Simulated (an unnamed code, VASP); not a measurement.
# ZnH2O2: VASP beside the unnamed code, part 2 of 2

One calculation is typed for both programs; each brings its own data sets. How far apart do they land? Of the first pair: The structure shown is the start of the unnamed-code relaxation below; VASP solves that cell, so the two are compared at the walk's first step.

VASP 6.6.1 and the unnamed code.

So far. Step 4 (Side by side): The forces differ by 98 meV/Å r.m.s., which is 8.5 % of the r.m.s. force of 1.163 eV/Å (both taken over all components). Where the cell holds vacuum, a pressure given here is an average over it and none of the material.

## (5) the unnamed code: relaxation, PBE

This run makes the geometry at which the two programs are then compared.

The structure compared here is the end of the unnamed-code relaxation.

This is the run of step 2 again, met here at its other cell.

## (6) VASP: single point, PBE, relaxed cell, pair 2

The same cell, functional, mesh and smearing now go to VASP, with its own data sets.

Input file INCAR:

```
SYSTEM = ZnH2O2
PREC = Accurate
ENCUT = 520
EDIFF = 1E-06
NELM = 120
ISMEAR = -1
SIGMA = 0.05
LREAL = .FALSE.
ALGO = Normal
GGA = PE
NBANDS = 19
LORBIT = 11
LWAVE = .FALSE.
LCHARG = .FALSE.
ISIF = 2
LDIPOL = .TRUE.
IDIPOL = 3
DIPOL = 0.5 0.5 0.318
LVHAR = .TRUE.
LASPH = .TRUE.
GGA_COMPAT = .FALSE.
EFERMI = MIDGAP
NELMDL = -8
KPAR = 2
```

Input file POSCAR:

```
ZnH2O2
1.0
    3.2357251687      0.0036848085      0.0000000000
   -1.6214465929      2.8006696680      0.0000000000
    0.0000000000      0.0000000000     31.5104147936
Zn O H
1 2 2
Direct
    0.0297058846      0.0361343681      0.3182155265
    0.6963791556      0.3694169686      0.2855763907
    0.3629975824      0.7027835869      0.3508537196
    0.6963539279      0.3692258123      0.2548843846
    0.3629460294      0.7028930141      0.3815459807
```

Input file KPOINTS:

```
Automatic mesh
0
Gamma
10 10 1
0 0 0
```

The projector-augmented-wave data sets are Zn, O and H (PBE family, release 64).

Command:

```console
$ mpirun -np 2 vasp_std
```

Output:

```text
[banner, memory and clock lines left out]
running    2 mpi-ranks, on    1 nodes
[...]
|                                                                             |
|           W    W    AA    RRRRR   N    N  II  N    N   GGGG   !!!           |
|           W    W   A  A   R    R  NN   N  II  NN   N  G    G  !!!           |
|           W    W  A    A  R    R  N N  N  II  N N  N  G       !!!           |
|           W WW W  AAAAAA  RRRRR   N  N N  II  N  N N  G  GGG   !            |
|           WW  WW  A    A  R   R   N   NN  II  N   NN  G    G                |
|           W    W  A    A  R    R  N    N  II  N    N   GGGG   !!!           |
|                                                                             |
|     Inconsistent Bravais lattice types found for crystalline and            |
|     reciprocal lattice:                                                     |
|                                                                             |
|        Crystalline: base centered orthorhombic                              |
[...]
|                                                                             |
|     Suggested SOLUTIONS:                                                    |
|      ) Refine the lattice parameters of your structure,                     |
|      ) and/or try changing SYMPREC.                                         |
|                                                                             |

 LDA part: xc-table for (Slater+PW92), standard interpolation
 POSCAR, INCAR and KPOINTS ok, starting setup
[...]
entering main loop
       N       E                     dE             d eps       ncg     rms          rms(c)
DAV:   1     0.212853379012E+03    0.21285E+03   -0.10043E+04  1984   0.104E+03
DAV:   2     0.859349190768E+01   -0.20426E+03   -0.19578E+03  2741   0.246E+02
DAV:   3    -0.261579234341E+02   -0.34751E+02   -0.34637E+02  2363   0.117E+02
DAV:   4    -0.270682249713E+02   -0.91030E+00   -0.90887E+00  2652   0.226E+01
[...]
DAV:  26    -0.233340234955E+02   -0.10491E-05   -0.46441E-08  2028   0.342E-03    0.329E-04
DAV:  27    -0.233340258233E+02   -0.23278E-05   -0.43636E-08  1737   0.164E-03    0.200E-04
DAV:  28    -0.233340266460E+02   -0.82274E-06   -0.10343E-08  1935   0.198E-03
   1 F= -.23334027E+02 E0= -.23334027E+02  d E =-.414998E-10
```

From OUTCAR (step 6):

```text
  Total        0.0581373      0.0574620      0.2637640      0.0018189     -0.0006886      0.0013318
  in kB        0.3259802      0.3221942      1.4789458      0.0101990     -0.0038608      0.0074672
  external PRESSURE =       0.7090401 kB  Pullay stress =       0.0000000 kB

 POSITION                                       TOTAL-FORCE (eV/Angst)
 -----------------------------------------------------------------------------------
      0.03753      0.10131     10.02710         0.000235     -0.000293      0.000506
      1.65430      1.03718      8.99863        -0.000045      0.000116      0.076779
      0.03503      1.96960     11.05555        -0.000013      0.000220     -0.076764
      1.65453      1.03665      8.03151        -0.000395      0.000189     -0.125349
      0.03469      1.96991     12.02267         0.000218     -0.000232      0.124828
 -----------------------------------------------------------------------------------
    total drift:                                0.000513      0.000295      0.000307

  FREE ENERGIE OF THE ION-ELECTRON SYSTEM (eV)
  ---------------------------------------------------
  free  energy   TOTEN  =       -23.3340266460 eV

  energy  without entropy=      -23.3340266460  energy(sigma->0) =      -23.33402665

[... 1 part as in an earlier step ...]

[... 2 further parts left out ...]
[key lines of the parts left out:]
E-fermi :  -2.2145
```

## (7) Comparison

Both answers:

```
              quantity  unnamed  VASP  difference
gap on the k mesh (eV)   2.364  2.326      +0.038
```

Forces (eV/Å; atoms numbered as in POSCAR):

```
atom       unnamed x, y, z          VASP x, y, z
 Zn1   0.000, 0.000, 0.000   0.000, 0.000, 0.001
  O2   0.000, 0.000, 0.000   0.000, 0.000, 0.077
  O3   0.000, 0.000, 0.001  0.000, 0.000, -0.077
  H4   0.000, 0.000, 0.000  0.000, 0.000, -0.125
  H5  0.000, 0.000, -0.001   0.000, 0.000, 0.125
```

The forces differ by 54 meV/Å r.m.s., where the r.m.s. force is 0.000 eV/Å in the unnamed code and 0.054 eV/Å in VASP: the atoms lie near their places of rest in the unnamed code, so a percentage would say little (all taken over all components). A gap on the mesh is an upper bound, since the band edges may lie between its points. Where the cell holds vacuum, a pressure given here is an average over it and none of the material.

## (8) What came out

```json
{
  "r.m.s. force difference (single point, PBE, start cell, pair 1)": "8.5 % of the r.m.s. force",
  "r.m.s. force difference (single point, PBE, relaxed cell, pair 2)": "54 meV/Å"
}
```

The r.m.s. force difference is 54 meV/Å (single point, PBE, relaxed cell, pair 2), beyond the 12 meV/Å picked in this series as the mark of a large difference. What causes the difference of the single point, PBE, start cell, pair 1 pair stays open here. What causes the difference of the single point, PBE, relaxed cell, pair 2 pair stays open here. 1 further pair of this series is not shown here. How closely two codes agree says nothing of how well the functional describes the real material.

[Lines on the potential files, build, host, timing and source positions are cut from VASP's logs without a mark.]

[Logs are printed without paths, hosts, clocks, repeated set-up lines and the standing remarks that a program may print on its own settings, such as how far it seeks lower states.]

[Hosts, paths, dates, database ids (printed as entryN), source tags and the programs' standing remarks are cut or masked in the printed files.]

[VASP runs that did not converge can be left out without a line of their own.]
